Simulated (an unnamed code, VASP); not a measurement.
# Cross-check of Te2Mo between VASP and the unnamed code, part 3 of 3

Wanted: the spread between two codes on one cell, functional and k mesh. The cell is taken from a series of runs on this material, whose earlier steps may have relaxed, scaled, displaced or heated it; both programs get it as it stands.

VASP 6.6.1 and the unnamed code.

So far: The starting structure; the unnamed code: zone-centre phonons, PBEsol, pair 1; VASP: zone-centre phonons, PBEsol, pair 1; Comparison.

### 5. Further runs

Further runs change the set-up of one program: the unnamed code's method, potentials or start, or VASP's data sets, cutoff or form of LDA. The table gives that difference for each run.

```
                                                           run  frequency 1 of the sorted lists (cm⁻¹)
                                                      as above                                     113
VASP with the data sets Mo and Te_sv_GW and a cutoff of 600 eV                                     352
```

### 6. VASP: zone-centre phonons, PBEsol, pair 2

Second derivatives magnify differences that forces hide, and they need a tight electronic threshold.

INCAR

```
SYSTEM = Te2Mo
PREC = Accurate
ENCUT = 500
EDIFF = 1E-08
NELM = 120
ISMEAR = 0
SIGMA = 0.01
LREAL = .FALSE.
ALGO = Normal
GGA = PS
NBANDS = 19
LASPH = .TRUE.
LORBIT = 11
LWAVE = .FALSE.
LCHARG = .FALSE.
ISIF = 2
LDIPOL = .TRUE.
IDIPOL = 3
DIPOL = 0.5 0.5 0.323
LVHAR = .TRUE.
IBRION = 8
GGA_COMPAT = .FALSE.
EFERMI = MIDGAP
NELMDL = -8
KPAR = 2
```

POSCAR

```
Te2Mo
1.0
    3.4909760873      0.0000000000      0.0000000000
   -1.7454880436      2.9325757565      0.0000000000
    0.0000000000      0.0000000000     31.0000000000
Mo Te
1 2
Direct
    0.3315844431      0.6631688861      0.3225806452
    0.6675411118      0.3350822236      0.3814142644
    0.6675411118      0.3350822236      0.2637470260
```

KPOINTS

```
Automatic mesh
0
Gamma
9 9 1
0 0 0
```

The projector-augmented-wave data sets are Mo_sv and Te (PBE family, release 64).

Command:

```bash
$ mpirun -np 2 vasp_std
```

Numbers of over 12 decimals in the logs are rounded to 6 here.

Log:

```text
[banner, memory and clock lines left out]
running    2 mpi-ranks, on    1 nodes
[...]
[... a notice as in an earlier step ...]

 LDA part: xc-table for (Slater+PW92), standard interpolation
 POSCAR, INCAR and KPOINTS ok, starting setup
[...]
entering main loop
       N       E                     dE             d eps       ncg     rms          rms(c)
DAV:   1     0.132379170016E+03    0.13238E+03   -0.12067E+04  1342   0.971E+02
DAV:   2    -0.990525574179E+01   -0.14228E+03   -0.13960E+03  1342   0.195E+02
DAV:   3    -0.201364610054E+02   -0.10231E+02   -0.10158E+02  1347   0.469E+01
DAV:   4    -0.203444223971E+02   -0.20796E+00   -0.20763E+00  1349   0.679E+00
[...]
DAV:  28    -0.195844582103E+02   -0.14759E-06    0.23630E-09   811   0.929E-05    0.114E-04
DAV:  29    -0.195844582864E+02   -0.76106E-07    0.19063E-09   770   0.158E-04    0.751E-05
DAV:  30    -0.195844582944E+02   -0.79690E-08    0.29261E-09   649   0.383E-05
   1 F= -.19584458E+02 E0= -.19584458E+02  d E =0.000000E+00
[...]
RMM:  11    -0.356936067281E-01    0.27070E-07    0.85575E-09  1756   0.256E-05    0.774E-06
RMM:  12    -0.356935955148E-01    0.11213E-07   -0.41539E-09  1676   0.106E-05    0.282E-06
RMM:  13    -0.356935905240E-01    0.49908E-08   -0.86524E-10  1650   0.575E-06    0.142E-06
 first order change of Fermi-energy  -0.74490E-01
 force on displaced ion       2 direction 2 :  -0.000  -7.038  -0.295
 Linear response progress:
  Degree of freedom:   6/  6
       N       E                     dE             d eps       ncg     rms          rms(c)
RMM:   1    -0.123116051444E+00   -0.12312E+00   -0.15292E-02  2455   0.173E+00
RMM:   2    -0.883227560463E-01    0.34793E-01   -0.14369E-02  1632   0.574E-01    0.339E-01
RMM:   3    -0.833373104464E-01    0.49854E-02   -0.22197E-02  1634   0.464E-01    0.251E-01
RMM:   4    -0.811237464916E-01    0.22136E-02   -0.15648E-03  1455   0.174E-01    0.118E-01
[...]
RMM:  24    -0.815348378089E-01   -0.58563E-07    0.42599E-09  1438   0.553E-06    0.633E-07
RMM:  25    -0.815348632993E-01   -0.25490E-07    0.37614E-09  1148   0.457E-06    0.446E-07
RMM:  26    -0.815348729163E-01   -0.96170E-08    0.87403E-10  1092   0.440E-06    0.189E-07
 first order change of Fermi-energy   0.48147E+00
 force on displaced ion       2 direction 3 :  -0.000  -0.291  -6.916
 Linear response finished
```

Hardware: 2 MPI ranks of Intel Xeon 6975P-C (Granite Rapids), shared host.

From OUTCAR (step 6):

```text
  Total        0.4662022      2.0061313      0.1018243      0.0000000      0.0000000      0.0000000
  in kB        2.3535697     10.1277302      0.5140489      0.0000000      0.0000000      0.0000000
  external PRESSURE =       4.3317829 kB  Pullay stress =       0.0000000 kB

 POSITION                                       TOTAL-FORCE (eV/Angst)
 -----------------------------------------------------------------------------------
      0.00000      1.94479     10.00000        -0.000000     -0.000668      0.000000
      1.74549      0.98265     11.82384         0.000000      0.000334      0.030310
      1.74549      0.98265      8.17616         0.000000      0.000334     -0.030310
 -----------------------------------------------------------------------------------
    total drift:                               -0.000000      0.000222     -0.000001

[... 1 part as in an earlier step ...]

[... 1 further part left out ...]
```

### 7. The unnamed code: zone-centre phonons, PBEsol, pair 2

The same cell, functional and mesh now go to the unnamed code, which takes its cutoff from its data sets.

The cell is taken from a series of runs on this material, whose earlier steps may have relaxed, scaled, displaced or heated it; both programs get it as it stands.

input.yaml

```yaml
crystal:
  lattice:
    - [3.4909760873, 0.0, 0.0]
    - [-1.7454880436, 2.9325757565, 0.0]
    - [0.0, 0.0, 31.0]
  atoms:
    - { symbol: Mo, position: [0.3315844431, 0.6631688861, 0.3225806452] }
    - { symbol: Te, position: [0.6675411118, 0.3350822236, 0.3814142644] }
    - { symbol: Te, position: [0.6675411118, 0.3350822236, 0.263747026] }
  periodic: [true, true, false]
kpoints:
  mp_grid: { grid: [9, 9, 1] }
hamiltonian:
  xc: pbesol
  pseudopotentials: { kind: paw, paw: { folder: soft_1 }, xc_functional: pbe }
scf:
  occupations: { method: fixed }
output:
  eigenvalues: true
phonons:
  method: dfpt
```

Command:

```bash
$ dft run input.yaml --threads 4 --pin off --max-ram 16384MiB --backend cpu --events-out ev --progress --plain --runs-dir out
```

Log:

```text
[...]
Crystal: 3 atoms, lattice volume = 317.364 Å³
Basis set: ecut = 420 eV, 6195 PW (Γ), exchange–correlation on 48×48×432 points (8 copies of the dense FFT grid, shifted against one another)
Bands: 28, of which v1, the nominal top of the filled ones, is band 23 counted from 1 (22 counted from 0)
Symmetry: 4 space group operations
[...]
k-point 24: bands = [... 19 lower, -7.8372, -7.2789, -6.2021, -5.1407, -3.5388, -3.0334, -2.7151, -1.2224, ... 1 higher]
  ° read free of the cell's end (the report's vacuum.weakly_bound_levels)
[...]
ASR residual: 1.616e-4 → 0.000e0 eV/Å²; symmetrization residual: 3.933e-5 eV/Å²
[...]
ASR residual per site (eV/Å²): 1.62e-4 4.69e-5 3.95e-5
  Γ frequencies (cm⁻¹): 0.00 0.00 0.00 118.27 118.75 173.40 237.91 241.11 296.62
[...]
[key lines of the parts left out:]
SCF converged after 13 iterations
Free energy (F): -18701.456224 eV
Fermi energy:    -4.847232 eV
```

The job ended after 69 s (4 threads of Arm Neoverse V1, shared host; peak memory 1.2 GiB).

### 8. Side by side

What differs besides the data sets and the points named for the pairs above, as far as they apply: the data sets hold 46 valence electrons in the unnamed code (on its PAW soft_1 files) and 26 in VASP. Total energies have different zeros and are not compared.

The two programs side by side:

```
                              quantity  unnamed   VASP  difference
frequency 1 of the sorted lists (cm⁻¹)     0.0  -112.8      +112.8
```

That frequency is where the two lists differ most. Here are all the zone-centre modes by rising frequency (cm⁻¹; imaginary ones negative). Three are rigid translations and should lie at zero:

```
program                                                         modes
 unnamed      0.0, 0.0, 0.0, 118.3, 118.8, 173.4, 237.9, 241.1, 296.6
   VASP  -112.8, -0.1, -0.1, 118.3, 118.8, 174.0, 237.8, 241.0, 392.4
```

Not compared: the zone-centre modes one by one (VASP has an acoustic mode far from zero). Where the cell holds vacuum, a pressure given here is an average over it and none of the material.

### 9. VASP: zone-centre phonons, PBEsol, pair 3

Second derivatives magnify differences that forces hide, and they need a tight electronic threshold.

INCAR is that of step 6.

POSCAR

```
Te2Mo
1.0
    3.4560663264      0.0000000000      0.0000000000
   -1.7280331632      2.9930412359      0.0000000000
    0.0000000000      0.0000000000     31.0000000000
Mo Te
1 2
Direct
    0.3333333333      0.6666666667      0.3225806452
    0.6666666666      0.3333333334      0.3811968193
    0.6666666666      0.3333333334      0.2639644711
```

KPOINTS is that of step 6.

Command:

```bash
$ mpirun -np 2 vasp_std
```

Log:

```text
[... set-up lines as in an earlier step ...]
 entering main loop
       N       E                     dE             d eps       ncg     rms          rms(c)
DAV:   1     0.135558145086E+03    0.13556E+03   -0.11903E+04   648   0.962E+02
DAV:   2    -0.871557609179E+01   -0.14427E+03   -0.14152E+03   640   0.195E+02
DAV:   3    -0.201616809651E+02   -0.11446E+02   -0.11372E+02   674   0.480E+01
DAV:   4    -0.203680305847E+02   -0.20635E+00   -0.20566E+00   640   0.674E+00
[...]
DAV:  28    -0.196063422489E+02   -0.11758E-06    0.25721E-09   362   0.809E-05    0.934E-05
DAV:  29    -0.196063423122E+02   -0.63352E-07    0.22557E-09   351   0.133E-04    0.640E-05
DAV:  30    -0.196063423169E+02   -0.47071E-08    0.29786E-09   303   0.352E-05
   1 F= -.19606342E+02 E0= -.19606342E+02  d E =0.000000E+00
 Linear response reoptimize wavefunctions to high precision
DAV:   1    -0.196063423236E+02   -0.67034E-08    0.29545E-09   332   0.289E-05
DAV:   2    -0.196063423237E+02   -0.69122E-10    0.30128E-09   297   0.676E-06
[...]
RMM:   9    -0.363855091422E-01   -0.16297E-07    0.22947E-08  2758   0.119E-04    0.458E-05
RMM:  10    -0.363855243208E-01   -0.15179E-07    0.49599E-10  2775   0.501E-05    0.262E-05
RMM:  11    -0.363855155668E-01    0.87541E-08   -0.53976E-09  3020   0.234E-05    0.552E-06
 first order change of Fermi-energy   0.11548E-03
 force on displaced ion       2 direction 1 :  -6.966  -0.001   0.001
 Linear response progress:
  Degree of freedom:   4/  4
       N       E                     dE             d eps       ncg     rms          rms(c)
RMM:   1    -0.121692822918E+00   -0.12169E+00   -0.16245E-02  1172   0.171E+00
RMM:   2    -0.877169756449E-01    0.33976E-01   -0.15052E-02   777   0.568E-01    0.337E-01
RMM:   3    -0.826578834962E-01    0.50591E-02   -0.21953E-02   778   0.456E-01    0.245E-01
RMM:   4    -0.805880079233E-01    0.20699E-02   -0.14579E-03   701   0.170E-01    0.117E-01
[...]
RMM:  24    -0.809951908007E-01   -0.53623E-07   -0.42740E-08   680   0.825E-06    0.730E-07
RMM:  25    -0.809952125186E-01   -0.21718E-07   -0.12774E-08   523   0.732E-06    0.396E-07
RMM:  26    -0.809952187967E-01   -0.62781E-08   -0.77127E-09   467   0.711E-06    0.183E-07
 first order change of Fermi-energy   0.11135E+01
 force on displaced ion       2 direction 3 :  -0.000   0.000  -6.960
 Linear response finished
```

Parts of OUTCAR (step 9):

```text
  Total        0.7971408      0.7971408      0.1028602      0.0000000      0.0000000      0.0000000
  in kB        3.9828061      3.9828061      0.5139273      0.0000000      0.0000000      0.0000000
  external PRESSURE =       2.8265131 kB  Pullay stress =       0.0000000 kB

 POSITION                                       TOTAL-FORCE (eV/Angst)
 -----------------------------------------------------------------------------------
     -0.00000      1.99536     10.00000         0.000000     -0.000000     -0.000000
      1.72803      0.99768     11.81710        -0.000000      0.000000      0.030824
      1.72803      0.99768      8.18290         0.000000      0.000000     -0.030824
 -----------------------------------------------------------------------------------
    total drift:                                0.000000     -0.000000     -0.000008

[... 2 further parts left out ...]
```

### 10. The unnamed code: zone-centre phonons, PBEsol, pair 3

The same cell, functional and mesh now go to the unnamed code, which takes its cutoff from its data sets.

The cell is taken from a series of runs on this material, whose earlier steps may have relaxed, scaled, displaced or heated it; both programs get it as it stands.

input.yaml, the sections that differ from step 7:

```yaml
crystal:
  lattice:
    - [3.4560663264, 0.0, 0.0]
    - [-1.7280331632, 2.9930412359, 0.0]
    - [0.0, 0.0, 31.0]
  atoms:
    - { symbol: Mo, position: [0.3333333333, 0.6666666667, 0.3225806452] }
    - { symbol: Te, position: [0.6666666667, 0.3333333333, 0.3811968193] }
    - { symbol: Te, position: [0.6666666667, 0.3333333333, 0.2639644711] }
  periodic: [true, true, false]
# kpoints, hamiltonian, scf, output, phonons: as in step 7
```

Command:

```bash
$ dft run input.yaml --threads 4 --pin off --max-ram 16384MiB --backend cpu --events-out ev --progress --plain --runs-dir out
```

Log:

```text
[...]
Crystal: 3 atoms, lattice volume = 320.669 Å³
Basis set: ecut = 420 eV, 6205 PW (Γ), exchange–correlation on 48×48×432 points (8 copies of the dense FFT grid, shifted against one another)
Bands: 28, of which v1, the nominal top of the filled ones, is band 23 counted from 1 (22 counted from 0)
Symmetry: 12 space group operations
[...]
k-point 24: bands = [... 19 lower, -7.8357, -7.2038, -6.1548, -5.2545, -3.5633, -2.9549, -2.7727, -1.2103, ... 1 higher]
  ° read free of the cell's end (the report's vacuum.weakly_bound_levels)
[...]
ASR residual: 9.494e-5 → 0.000e0 eV/Å²; symmetrization residual: 8.847e-5 eV/Å²
[...]
ASR residual per site (eV/Å²): 8.88e-5 9.44e-5 9.49e-5
  Γ frequencies (cm⁻¹): 0.00 0.00 0.00 118.48 118.48 173.52 239.23 239.23 296.34
[...]
[key lines of the parts left out:]
SCF converged after 13 iterations
Free energy (F): -18701.477930 eV
Fermi energy:    -4.886103 eV
```

Run time: 52 s. Hardware: 4 threads of Arm Neoverse V1, shared host; peak memory 1.2 GiB.

### 11. Comparison

What differs besides the data sets and the points named for the pairs above, as far as they apply: the data sets hold 46 valence electrons in the unnamed code (on its PAW soft_1 files) and 26 in VASP. Total energies have different zeros and are not compared.

Both answers:

```
                              quantity  unnamed   VASP  difference
frequency 1 of the sorted lists (cm⁻¹)     0.0  -112.0      +112.0
```

That frequency is where the two lists differ most. Here are all the zone-centre modes by rising frequency (cm⁻¹; imaginary ones negative). Three are rigid translations and should lie at zero:

```
program                                                       modes
 unnamed    0.0, 0.0, 0.0, 118.5, 118.5, 173.5, 239.2, 239.2, 296.3
   VASP  -112.0, 0.0, 0.0, 118.5, 118.5, 174.1, 239.2, 239.2, 391.3
```

Not compared: the zone-centre modes one by one (VASP has an acoustic mode far from zero). Where the cell holds vacuum, a pressure given here is an average over it and none of the material.

### 12. Outcome

* difference in frequency 1 of the sorted lists (zone-centre phonons, PBEsol, pair 1): 113 cm⁻¹
* difference in frequency 1 of the sorted lists (zone-centre phonons, PBEsol, pair 2): 113 cm⁻¹
* difference in frequency 1 of the sorted lists (zone-centre phonons, PBEsol, pair 3): 112 cm⁻¹

What this shows: The difference in frequency 1 of the sorted lists is 113 cm⁻¹ (zone-centre phonons, PBEsol, pair 1). The data sets hold unlike numbers of valence electrons (46 in the unnamed code and 26 in VASP), so part of the differences may come from the potentials. Zone-centre phonons, PBEsol, pair 1, VASP with the data sets Mo and Te_sv_GW and a cutoff of 600 eV: the difference in frequency 1 of the sorted lists goes from 113 to 352 cm⁻¹. What causes the difference of the zone-centre phonons, PBEsol, pair 2 pair stays open here. What causes the difference of the zone-centre phonons, PBEsol, pair 3 pair stays open here. How closely two codes agree says nothing of how well the functional describes the real material.

### A fault in the set-up: the dipole correction in a response run

The input of VASP's phonon run in step 6 combines linear response (IBRION = 8) with the dipole correction (LDIPOL). VASP doesn't warn of that, but in this version the combination can spoil the modes that move atoms along the normal. The modes show it: a free slab can be moved in any direction at no cost, so three of them must be zero, yet only two lie within 10 cm⁻¹ of zero.

The rerun leaves the dipole correction out. Changes to INCAR:

```diff
-LDIPOL = .TRUE.
-IDIPOL = 3
-DIPOL = 0.5 0.5 0.323
-LVHAR = .TRUE.
-KPAR = 2
+KPAR = 8
```

KPAR shares the k points among the ranks. Before and after:

| run | LDIPOL |
| --- | --- |
| first run | on |
| rerun | off |
| finite displacements | on |

The modes in cm⁻¹, with imaginary ones negative and each column sorted, so that a row need not be the same vibration throughout:

| no. | first run | rerun | finite displacements | unnamed code, unchanged |
| --- | --- | --- | --- | --- |
| 1 | -112.8 | -0.1 | -0.1 | 0.0 |
| 2 | -0.1 | -0.1 | 0.0 | 0.0 |
| 3 | -0.1 | -0.1 | 0.0 | 0.0 |
| 4 | 118.3 | 118.3 | 118.3 | 118.3 |
| 5 | 118.8 | 118.8 | 118.7 | 118.8 |
| 6 | 174.0 | 174.0 | 174.0 | 173.4 |
| 7 | 237.8 | 237.8 | 237.9 | 237.9 |
| 8 | 241.0 | 241.0 | 241.1 | 241.1 |
| 9 | 392.4 | 297.5 | 297.6 | 296.6 |

Finite displacements (IBRION = 6) are an independent check, and do work with the dipole correction. Row by row, the rerun and that check differ by at most 0.1 cm⁻¹. The first run was on 2 MPI ranks of Intel Xeon 6975P-C (Granite Rapids), shared host. The new runs used another build of VASP 6.6.1, on 8 MPI ranks of AMD EPYC (Zen 4) in a virtual machine, shared host.

The same test was made on these other runs of the study (modes are numbered from the lowest):

| run | quantity | first | rerun |
| --- | --- | --- | --- |
| PBEsol phonon run, Mo_sv + Te, first cell vector 3.386 Å | mode 1 (cm⁻¹) | -112.8 | 0.0 |
|  | mode 9 (cm⁻¹) | 392.4 | 297.6 |
| PBEsol phonon run, Mo + Te_sv_GW, first cell vector 3.386 Å | mode 1 (cm⁻¹) | -351.8 | -0.9 |
|  | mode 9 (cm⁻¹) | 605.9 | 297.2 |
| PBEsol phonon run, Mo_sv + Te, first cell vector 3.456 Å (step 9) | mode 1 (cm⁻¹) | -112.0 | -0.1 |
|  | mode 9 (cm⁻¹) | 391.3 | 297.2 |

The run with the data sets Mo and Te_sv_GW had the dipole correction on too, so the difference in frequency given for it above doesn't measure what the data sets change. Leaving the correction out isn't enough on that run's build of VASP, whose linear response has a second fault on this input. The rerun's build doesn't show it. Row by row, its rerun and the unnamed code differ by at most 3.1 cm⁻¹.

Row by row, the first run and the rerun differ most at no. 1 (-112.8 against -0.1 cm⁻¹) and no. 9 (392.4 against 297.5 cm⁻¹). Row by row, the rerun and the unnamed code differ by at most 1.0 cm⁻¹. These values supersede the first ones. Other numbers and conclusions that rest on the first run may be off too.

[Lines on the potential files, build, host, timing and source positions are cut from VASP's logs without a mark.]

[Logs are printed without paths, hosts, clocks, repeated set-up lines and the standing remarks that a program may print on its own settings, such as how far it seeks lower states.]

[Hosts, paths, dates, database ids (printed as entryN), source tags and the programs' standing remarks are cut or masked in the printed files.]

[VASP runs that did not converge can be left out without a line of their own.]
